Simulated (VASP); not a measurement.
# GW on WSe2: a test of the settings

How far does the GW correction to the gap of WSe2 depend on the settings? The starting structure is a measured crystal structure from the Crystallography Open Database. The atoms were first relaxed with LDA in that cell, in a run that isn't shown, and the relaxed structure is the one below.

Main program and level: VASP 6.6.1; GW on LDA orbitals, with plane waves and PAW data sets made for GW.

The database entry behind the starting cell differs from later determinations by our own check (a about 0.2 % long), so it need not match the best structure at ambient conditions.

### 1. The starting structure

It takes space group P6_3/mmc (No. 194, hexagonal). The conventional cell has a = 3.290 Å, b = 3.290 Å, c = 12.970 Å, α = 90.00°, β = 90.00°, γ = 120.00°. W has 6 Se at 2.52 Å nearest. Nearest to Se lie 3 W at 2.52 Å. Farther neighbours and most contacts between anions are not listed.

### 2. G0W0 (response cutoff 100 eV, 6×6×1 mesh)

It reads the orbitals and their derivatives (WAVECAR and WAVEDER) of a run with the empty bands, which follows a ground-state run; neither is shown.

The input, INCAR:

```
SYSTEM = WSe2
PREC = Accurate
ENCUT = 340
ISMEAR = 0
SIGMA = 0.01
LREAL = .FALSE.
GGA = CA
NBANDS = 288
LASPH = .TRUE.
ALGO = EVGW0
NELMGW = 1
ENCUTGW = 100
NOMEGA = 40
PRECFOCK = Fast
NBANDSGW = 48
LWAVE = .FALSE.
LCHARG = .FALSE.
```

The input, POSCAR:

```
WSe2
1.0
    3.2900000000      0.0000000000      0.0000000000
   -1.6450000000      2.8492235785      0.0000000000
    0.0000000000      0.0000000000     12.9700000000
W Se
2 4
Direct
    0.6666666667      0.3333333333      0.7500000000
    0.3333333333      0.6666666667      0.2500000000
    0.6666666667      0.3333333333      0.3775150786
    0.3333333333      0.6666666667      0.8775150786
    0.6666666667      0.3333333333      0.1224849214
    0.3333333333      0.6666666667      0.6224849214
```

The input, KPOINTS:

```
Automatic mesh
0
Gamma
6 6 1
0 0 0
```

Potentials, in the order of the species: W_sv_GW and Se_GW (LDA family, release 64).

Command:

```console
> mpirun -np 16 vasp_std
```

What it wrote:

```text
[banner, memory and clock lines left out]
running   16 mpi-ranks, on    1 nodes
 distrk:  each k-point on   16 cores,    1 groups
 distr:  one band on    1 cores,   16 groups

 POSCAR found type information on POSCAR W Se
 POSCAR found :  2 types and       6 ions
|                                                                             |
|           W    W    AA    RRRRR   N    N  II  N    N   GGGG   !!!           |
|           W    W   A  A   R    R  NN   N  II  NN   N  G    G  !!!           |
|           W    W  A    A  R    R  N N  N  II  N N  N  G       !!!           |
|           W WW W  AAAAAA  RRRRR   N  N N  II  N  N N  G  GGG   !            |
|           WW  WW  A    A  R   R   N   NN  II  N   NN  G    G                |
|           W    W  A    A  R    R  N    N  II  N    N   GGGG   !!!           |
|                                                                             |
|     For optimal performance we recommend to set                             |
|       NCORE = 2 up to number-of-cores-per-socket                            |
|     NCORE specifies how many cores store one orbital (NPAR=cpu/NCORE).      |
|     This setting can greatly improve the performance of VASP for DFT.       |
|     The default, NCORE=1 might be grossly inefficient on modern             |
|     multi-core architectures or massively parallel machines. Do your [...]  |
|     Unfortunately you need to use the default for GW and RPA                |
|     calculations (for HF NCORE is supported but not extensively tested      |
|     yet).                                                                   |
|                                                                             |

|                                                                             |
|           W    W    AA    RRRRR   N    N  II  N    N   GGGG   !!!           |
|           W    W   A  A   R    R  NN   N  II  NN   N  G    G  !!!           |
|           W    W  A    A  R    R  N N  N  II  N N  N  G       !!!           |
|           W WW W  AAAAAA  RRRRR   N  N N  II  N  N N  G  GGG   !            |
|           WW  WW  A    A  R   R   N   NN  II  N   NN  G    G                |
|           W    W  A    A  R    R  N    N  II  N    N   GGGG   !!!           |
|                                                                             |
|     The default for ENCUTGWSOFT is different in this version of VASP.       |
|     please manually set ENCUTGWSOFT =100 in the INCAR file.                 |
|                                                                             |

 LDA part: xc-table for (Slater(with rela. corr.)+CA(PZ))
 , standard interpolation
 found WAVECAR, reading the header
 POSCAR, INCAR and KPOINTS ok, starting setup
 FFT: planning ... GRIDC
 FFT: planning ... GRID_SOFT
 FFT: planning ... GRID
 reading WAVECAR
 the WAVECAR file was read successfully
 initial charge from wavefunction
 available memory per node:     13.51 GB, setting MAXMEM to     13838

 The Fermi energy was updated, please check that it is located mid-gap
 values below the HOMO (VB) or above the LUMO (CB) will cause erroneous energies
 E-fermi :   7.0190

 calculate exact exchange contribution
 the WAVEDER file was read successfully
|                                                                             |
|           W    W    AA    RRRRR   N    N  II  N    N   GGGG   !!!           |
|           W    W   A  A   R    R  NN   N  II  NN   N  G    G  !!!           |
|           W    W  A    A  R    R  N N  N  II  N N  N  G       !!!           |
|           W WW W  AAAAAA  RRRRR   N  N N  II  N  N N  G  GGG   !            |
|           WW  WW  A    A  R   R   N   NN  II  N   NN  G    G                |
|           W    W  A    A  R    R  N    N  II  N    N   GGGG   !!!           |
|                                                                             |
|     Automatic setting of frequency mesh for GW failed. Frequency mesh       |
|     properly not suitable for determining QP energies. Consider             |
|     increasing number of kpoints.                                           |
|                                                                             |

energies w=
    0.000    0.000    1.336    0.000    2.663    0.000    3.976    0.000
    5.267    0.000    6.533    0.000    7.772    0.000    8.982    0.000
   10.166    0.000   11.326    0.000   12.466    0.000   13.589    0.000
   14.702    0.000   15.811    0.000   16.921    0.000   18.040    0.000
   19.176    0.000   20.337    0.000   21.533    0.000   22.776    0.000
   24.077    0.000   25.453    0.000   26.919    0.000   28.500    0.000
   30.223    0.000   32.122    0.000   34.239    0.000   36.635    0.000
   39.385    0.000   42.594    0.000   46.413    0.000   51.052    0.000
   56.834    0.000   64.262    0.000   74.175    0.000   88.075    0.000
  108.948    0.000  143.685    0.000  212.598    0.000  413.088    0.000
 responsefunction array rank=     304
 LDA part: xc-table for (Slater(with rela. corr.)+CA(PZ))
 , standard interpolation

 min. memory requirement per mpi rank    174.4 MB, per node   2790.4 MB

 allocating   3 responsefunctions rank=   304
 shmem allocating  40 responsefunctions rank=   304
 response function shared by NCSHMEM nodes    1
 Doing            3  frequencies on each core in blocks of           40
NQ=   1    0.0000    0.0000    0.0000,
|.........|.........|.........|.........|.........|.........|.........|.........
 performed        684000 updates of chi_q(r,r)
[... 16 lines left out ...]
 total number of BLAS operations       3442.20 Gflops
NQ=   6    0.3333    0.1667    0.0000,
|.........|.........|.........|.........|.........|.........|.........|.........
 performed       7086000 updates of chi_q(r,r)
 total number of BLAS operations       4334.58 Gflops
NQ=   7    0.3333    0.3333    0.0000,
|.........|.........|.........|.........|.........|.........|.........|.........
 performed       7908000 updates of chi_q(r,r)
 total number of BLAS operations       4824.82 Gflops
 resolving degeneracies of screened two electron integrals

 calculate QP shifts <psi_nk| G(iteration)W_0 |psi_nk>: iteration 1
 entering main loop
```

Elapsed: 82 s, on 16 MPI ranks of Intel Xeon 6975P-C (Granite Rapids), shared host; peak memory 3.9 GiB; 22 min of CPU time.

Lines that name or quote the potential files are left out of all logs, and their timing lines are given in words.

From OUTCAR (step 2):

```text
ion  position               nearest neighbor table
   1  0.667  0.333  0.750-   4 2.52   6 2.52   4 2.52   6 2.52   4 2.52   6 2.52
   2  0.333  0.667  0.250-   3 2.52   5 2.52   3 2.52   5 2.52   3 2.52   5 2.52
   3  0.667  0.333  0.378-   2 2.52   2 2.52   2 2.52
   4  0.333  0.667  0.878-   1 2.52   1 2.52   1 2.52
   5  0.667  0.333  0.122-   2 2.52   2 2.52   2 2.52
   6  0.333  0.667  0.622-   1 2.52   1 2.52   1 2.52

  LATTYP: Found a hexagonal cell.
 ALAT       =     3.2900000000
 C/A-ratio  =     3.9422492401

 Subroutine GETGRP returns: Found 24 space group operations
 (whereof 12 operations were pure point group operations)

The static configuration has the point symmetry D_3d.
 The point group associated with its full space group is D_6h.

 Found      7 irreducible k-points:

   k-points           NKPTS =      7   k-points in BZ     NKDIM =     36   number of bands    NBANDS=    288

   dimension x,y,z NGX =    20 NGY =   20 NGZ =   80
   dimension x,y,z NGXF=    40 NGYF=   40 NGZF=  160

   ENCUT  =  340.0 eV  24.99 Ry    5.00 a.u.   4.95  4.95 19.50*2*pi/ulx,y,z

   NELECT =      52.0000    total number of electrons

  energy-cutoff  :      340.00
  volume of cell :      121.58
      direct lattice vectors                 reciprocal lattice vectors
     3.290000000  0.000000000  0.000000000     0.303951368  0.175486404  0.000000000
    -1.645000000  2.849223579  0.000000000     0.000000000  0.350972808  0.000000000
     0.000000000  0.000000000 12.970000000     0.000000000  0.000000000  0.077101002

 k-points in reciprocal lattice and weights: Automatic mesh
   0.00000000  0.00000000  0.00000000       0.028
   0.16666667  0.00000000  0.00000000       0.167
   0.33333333  0.00000000  0.00000000       0.167
   0.50000000  0.00000000  0.00000000       0.083
   0.16666667  0.16666667  0.00000000       0.167
   0.33333333  0.16666667  0.00000000       0.333
   0.33333333  0.33333333  0.00000000       0.056

 E-fermi :   7.0190

 QP shifts <psi_nk| G(iteration)W_0 |psi_nk>: iteration 1
 for sc-GW calculations column KS-energies equals QP-energies in previous step
 and V_xc(KS)=  KS-energies - (<T + V_ion + V_H > + <T+V_H+V_ion>^1  + <V_x>^1)
 k-point   1 :       0.0000    0.0000    0.0000
  band No.  KS-energies  QP-energies   sigma(KS)   V_xc(KS)     V^pw_x(r,r')   Z            occupation Imag(sigma)
    ...
     23       4.9238       4.9329     -15.0403     -15.0520     -16.3691       0.7826       2.0000       0.3003
     24       5.4254       5.4541     -14.0058     -14.0427     -15.0111       0.7797       2.0000       0.2750
     25       5.4991       5.2114     -13.2070     -12.8434     -14.8869       0.7913       2.0000       0.3244
     26       6.5553       6.7106     -14.8997     -15.0994     -15.4256       0.7774       2.0000       0.1849
     27       9.1512       9.9406     -13.3465     -14.3495      -9.7566       0.7871       0.0000      -0.3769
     28       9.1512       9.9406     -13.3465     -14.3495      -9.7566       0.7871       0.0000      -0.3769
     29       9.1956       9.9783     -13.2663     -14.2599      -9.6465       0.7878       0.0000      -0.3813
     30       9.1956       9.9783     -13.2663     -14.2599      -9.6465       0.7878       0.0000      -0.3813
    ...

 k-point   2 :       0.1667    0.0000    0.0000
  band No.  KS-energies  QP-energies   sigma(KS)   V_xc(KS)     V^pw_x(r,r')   Z            occupation Imag(sigma)
    ...
     23       4.6692       4.4312     -13.4389     -13.1372     -15.1418       0.7888       2.0000       0.3437
     24       5.4347       5.4832     -14.3378     -14.4000     -15.3771       0.7791       2.0000       0.2773
     25       5.5394       5.2734     -13.2220     -12.8859     -14.8638       0.7916       2.0000       0.3163
     26       5.8626       5.9585     -14.5853     -14.7082     -15.4361       0.7802       2.0000       0.2406
     27       8.1636       8.8835     -12.8989     -13.8137      -9.3968       0.7870       0.0000      -0.3511
     28       8.6580       9.5030     -13.5104     -14.5822      -9.8371       0.7884       0.0000      -0.3637
     29       8.8066       9.5333     -13.4102     -14.3366      -9.9293       0.7844       0.0000      -0.3777
     30       8.8781       9.6289     -13.5696     -14.5284      -9.9303       0.7830       0.0000      -0.4010
    ...

 k-point   3 :       0.3333    0.0000    0.0000
  band No.  KS-energies  QP-energies   sigma(KS)   V_xc(KS)     V^pw_x(r,r')   Z            occupation Imag(sigma)
    ...
     23       4.7985       4.7727     -13.8934     -13.8604     -15.1701       0.7826       2.0000       0.3277
     24       4.8473       4.6837     -13.9232     -13.7150     -15.6019       0.7858       2.0000       0.3415
     25       4.9860       4.8488     -14.1011     -13.9265     -15.7263       0.7852       2.0000       0.3317
     26       5.0540       5.0512     -14.1899     -14.1863     -15.4233       0.7813       2.0000       0.3110
     27       8.0459       8.7927     -13.5099     -14.4656      -9.8605       0.7814       0.0000      -0.3685
     28       8.4062       9.2232     -14.5255     -15.5768     -10.8680       0.7772       0.0000      -0.3864
     29       8.5773       9.4038     -14.6015     -15.6655     -10.8955       0.7767       0.0000      -0.3991
     30       8.8445       9.6459     -14.0777     -15.1048     -10.2311       0.7802       0.0000      -0.4239
    ...

 k-point   4 :       0.5000    0.0000    0.0000
  band No.  KS-energies  QP-energies   sigma(KS)   V_xc(KS)     V^pw_x(r,r')   Z            occupation Imag(sigma)
    ...
     23       5.1035       4.9302     -13.2020     -12.9828     -14.5126       0.7903       2.0000       0.3014
     24       5.1390       4.9175     -13.3551     -13.0748     -14.9881       0.7904       2.0000       0.3202
     25       5.2506       5.1658     -13.7501     -13.6422     -14.9753       0.7859       2.0000       0.2928
     26       5.3697       5.1730     -13.5576     -13.3088     -15.1450       0.7904       2.0000       0.3088
     27       8.5618       9.4944     -15.6603     -16.8716     -11.6917       0.7699       0.0000      -0.4348
     28       8.6018       9.5343     -15.6431     -16.8551     -11.6449       0.7693       0.0000      -0.4405
     29       8.7905       9.6421     -14.3324     -15.4291     -10.2896       0.7766       0.0000      -0.4541
     30       9.1037      10.0208     -15.3072     -16.4954     -11.0665       0.7719       0.0000      -0.4984
    ...

[... 3 further parts left out ...]
```

G0W0 (response cutoff 100 eV, 6×6×1 mesh): the quasiparticle gap on this mesh is 1.435 eV, +0.507 eV from the LDA gap on the same points, with 288 bands.

### 3. G0W0 (response cutoff 160 eV, 6×6×1 mesh)

It reads the orbitals and their derivatives (WAVECAR and WAVEDER) of a run with the empty bands, which follows a ground-state run; neither is shown.

INCAR, as its differences from that of step 2:

```diff
@@ -7,3 +7,3 @@
 GGA = CA
-NBANDS = 288
+NBANDS = 560
 LASPH = .TRUE.
@@ -11,3 +11,3 @@
 NELMGW = 1
-ENCUTGW = 100
+ENCUTGW = 160
 NOMEGA = 40
```

POSCAR is that of step 2.

KPOINTS is that of step 2.

Command:

```console
> mpirun -np 16 vasp_std
```

What it wrote:

```text
[banner, memory and clock lines left out]
running   16 mpi-ranks, on    1 nodes
[...]
[... a notice as in an earlier step ...]

|                                                                             |
|           W    W    AA    RRRRR   N    N  II  N    N   GGGG   !!!           |
|           W    W   A  A   R    R  NN   N  II  NN   N  G    G  !!!           |
|           W    W  A    A  R    R  N N  N  II  N N  N  G       !!!           |
|           W WW W  AAAAAA  RRRRR   N  N N  II  N  N N  G  GGG   !            |
|           WW  WW  A    A  R   R   N   NN  II  N   NN  G    G                |
|           W    W  A    A  R    R  N    N  II  N    N   GGGG   !!!           |
|                                                                             |
|     The default for ENCUTGWSOFT is different in this version of VASP.       |
|     please manually set ENCUTGWSOFT =160 in the INCAR file.                 |
|                                                                             |

[...]
total number of BLAS operations      10348.37 Gflops
NQ=   3    0.3333    0.0000    0.0000,
|.........|.........|.........|.........|.........|.........|.........|.........
 performed       6599000 updates of chi_q(r,r)
 total number of BLAS operations      16855.74 Gflops
NQ=   4    0.5000    0.0000    0.0000,
|.........|.........|.........|.........|.........|.........|.........|.........
 performed       8512000 updates of chi_q(r,r)
 total number of BLAS operations      21554.18 Gflops
NQ=   5    0.1667    0.1667    0.0000,
|.........|.........|.........|.........|.........|.........|.........|.........
 performed      11124000 updates of chi_q(r,r)
 total number of BLAS operations      28178.70 Gflops
NQ=   6    0.3333    0.1667    0.0000,
|.........|.........|.........|.........|.........|.........|.........|.........
 performed      14059000 updates of chi_q(r,r)
 total number of BLAS operations      35385.11 Gflops
NQ=   7    0.3333    0.3333    0.0000,
|.........|.........|.........|.........|.........|.........|.........|.........
 performed      15703000 updates of chi_q(r,r)
 total number of BLAS operations      39394.45 Gflops
 resolving degeneracies of screened two electron integrals

 calculate QP shifts <psi_nk| G(iteration)W_0 |psi_nk>: iteration 1
 entering main loop
[key lines of the parts left out:]
E-fermi :   7.0190
```

It took 3 min on 16 MPI ranks; peak memory 7.5 GiB.

From OUTCAR (step 3):

```text
 QP shifts <psi_nk| G(iteration)W_0 |psi_nk>: iteration 1
 for sc-GW calculations column KS-energies equals QP-energies in previous step
 and V_xc(KS)=  KS-energies - (<T + V_ion + V_H > + <T+V_H+V_ion>^1  + <V_x>^1)
 k-point   1 :       0.0000    0.0000    0.0000
  band No.  KS-energies  QP-energies   sigma(KS)   V_xc(KS)     V^pw_x(r,r')   Z            occupation Imag(sigma)
    ...
     23       4.9238       4.6885     -15.3535     -15.0520     -16.3691       0.7806       2.0000       0.2972
     24       5.4254       5.2676     -14.2455     -14.0427     -15.0111       0.7778       2.0000       0.2720
     25       5.4991       4.9770     -13.5047     -12.8434     -14.8869       0.7896       2.0000       0.3238
     26       6.5553       6.4829     -15.1928     -15.0994     -15.4256       0.7749       2.0000       0.1817
     27       9.1512       9.7088     -13.6391     -14.3495      -9.7566       0.7850       0.0000      -0.3749
     28       9.1512       9.7088     -13.6391     -14.3495      -9.7566       0.7850       0.0000      -0.3749
     29       9.1956       9.7463     -13.5590     -14.2599      -9.6465       0.7857       0.0000      -0.3792
     30       9.1956       9.7463     -13.5590     -14.2599      -9.6465       0.7857       0.0000      -0.3792
    ...

[... 1 part as in an earlier step ...]

[... 2 further parts left out ...]
[key lines of the parts left out:]
E-fermi :   7.0190
```

G0W0 (response cutoff 160 eV, 6×6×1 mesh): the quasiparticle gap on this mesh is 1.477 eV, +0.550 eV from the LDA gap on the same points, with 560 bands.

### Going back to the frequency grid

One thing was left open. The log of the run of step 2 says:

```text
|     Automatic setting of frequency mesh for GW failed. Frequency mesh       |
|     properly not suitable for determining QP energies. Consider             |
|     increasing number of kpoints.                                           |
```

NOMEGA = 40 has to cover frequencies up to 413 eV, and near 10 eV its points are 1.18 eV apart. Its first step, 1.34 eV, is too large beside a starting gap of 0.93 eV. The warning suggests more k points, but the grid itself can be refined on the same mesh. A coarse grid also brings a wide broadening, because the default CSHIFT goes as OMEGAMAX/NOMEGA, and that shifts the quasiparticle levels.

The rerun takes more frequencies, sets the end of the grid's dense part (OMEGAMAX), and fixes CSHIFT so that grid and broadening can be tested one at a time. After a fresh ground state and empty bands, the GW step runs with these changes:

```diff
-NOMEGA = 40
+NOMEGA = 384
+MAXMEM = 1400
+OMEGAMAX = 30
+CSHIFT = 0.2
```

MAXMEM only caps each rank's memory. Started by `mpirun -np 8 vasp_std`, it gives these band edges in OUTCAR:

```text
 k-point   1 :       0.0000    0.0000    0.0000
  band No.  KS-energies  QP-energies   sigma(KS)   V_xc(KS)     V^pw_x(r,r')   Z            occupation Imag(sigma)
    ...
     26       6.5553       6.7588     -14.8290     -15.0994     -15.4256       0.7526       2.0000       0.0182
    ...
 k-point   5 :       0.1667    0.1667    0.0000
  band No.  KS-energies  QP-energies   sigma(KS)   V_xc(KS)     V^pw_x(r,r')   Z            occupation Imag(sigma)
    ...
     27       7.4827       7.9776     -12.9668     -13.6156      -9.4981       0.7627       0.0000      -0.0353
```

The series that tests it:

| run | NOMEGA | OMEGAMAX (eV) | CSHIFT (eV) | spacing near 10 eV (eV) | grid warning | gap (eV) | wall time |
| --- | --- | --- | --- | --- | --- | --- | --- |
| first run | 40 | default | default | 1.18 | yes | 1.435 | 82 s |
| the same again | 40 | default | default | 1.18 | yes | 1.435 | 99 s |
| test | 192 | 30 | 0.4 | 0.31 | no | 1.230 | 1.8 min |
| test | 192 | 30 | 0.2 | 0.31 | no | 1.220 | 1.8 min |
| rerun | 384 | 30 | 0.2 | 0.15 | no | 1.219 | 2.1 min |

Doubling the grid from 192 to 384 points moves the gap by 2 meV, and the warning is gone. Halving the broadening from 0.4 to 0.2 eV moves it by 10 meV. That leaves about 0.02 eV of doubt from the frequency integration. Differences are taken before rounding. The first run was on 16 MPI ranks of Intel Xeon 6975P-C (Granite Rapids), shared host. The new runs used another build of VASP 6.6.1, on 8 MPI ranks of AMD EPYC (Zen 3) in a virtual machine, shared host.

Each of these GW runs was repeated in this way:

| run | first gap (eV) | rerun (eV) | change (eV) | direct gap (eV) | NOMEGA | last doubling (eV) | wall time, on various hosts |
| --- | --- | --- | --- | --- | --- | --- | --- |
| G0W0 on LDA, 288 bands, ENCUTGW 100 eV (step 2) | 1.435 | 1.219 | -0.216 | 2.088 → 1.878 | 40 → 384 | -0.002 | 82 s (16 ranks) → 2.1 min (8 ranks) |
| G0W0 on LDA, 560 bands, ENCUTGW 160 eV (step 3) | 1.477 | 1.262 | -0.215 | 2.088 → 1.880 | 40 → 384 | -0.002 | 3 min (16 ranks) → 11 min (16 ranks) |

The coarse grids put every gap about 0.22 eV too high. The reruns' values replace them. Differences between these gaps change by up to 0.001 eV. Anything else that rests on VASP's first quasiparticle levels still carries the first grid's error. Convergence in the bands, the response cutoff and the k mesh is a separate matter, which this test doesn't settle.

[end of part 1 of 2]

[Lines on the potential files, build, host, timing and source positions are cut from VASP's logs without a mark.]

[Logs are printed without paths, hosts, clocks, repeated set-up lines and the standing remarks that a program may print on its own settings, such as how far it seeks lower states.]

[Hosts, paths, dates, database ids (printed as entryN), source tags and the programs' standing remarks are cut or masked in the printed files.]
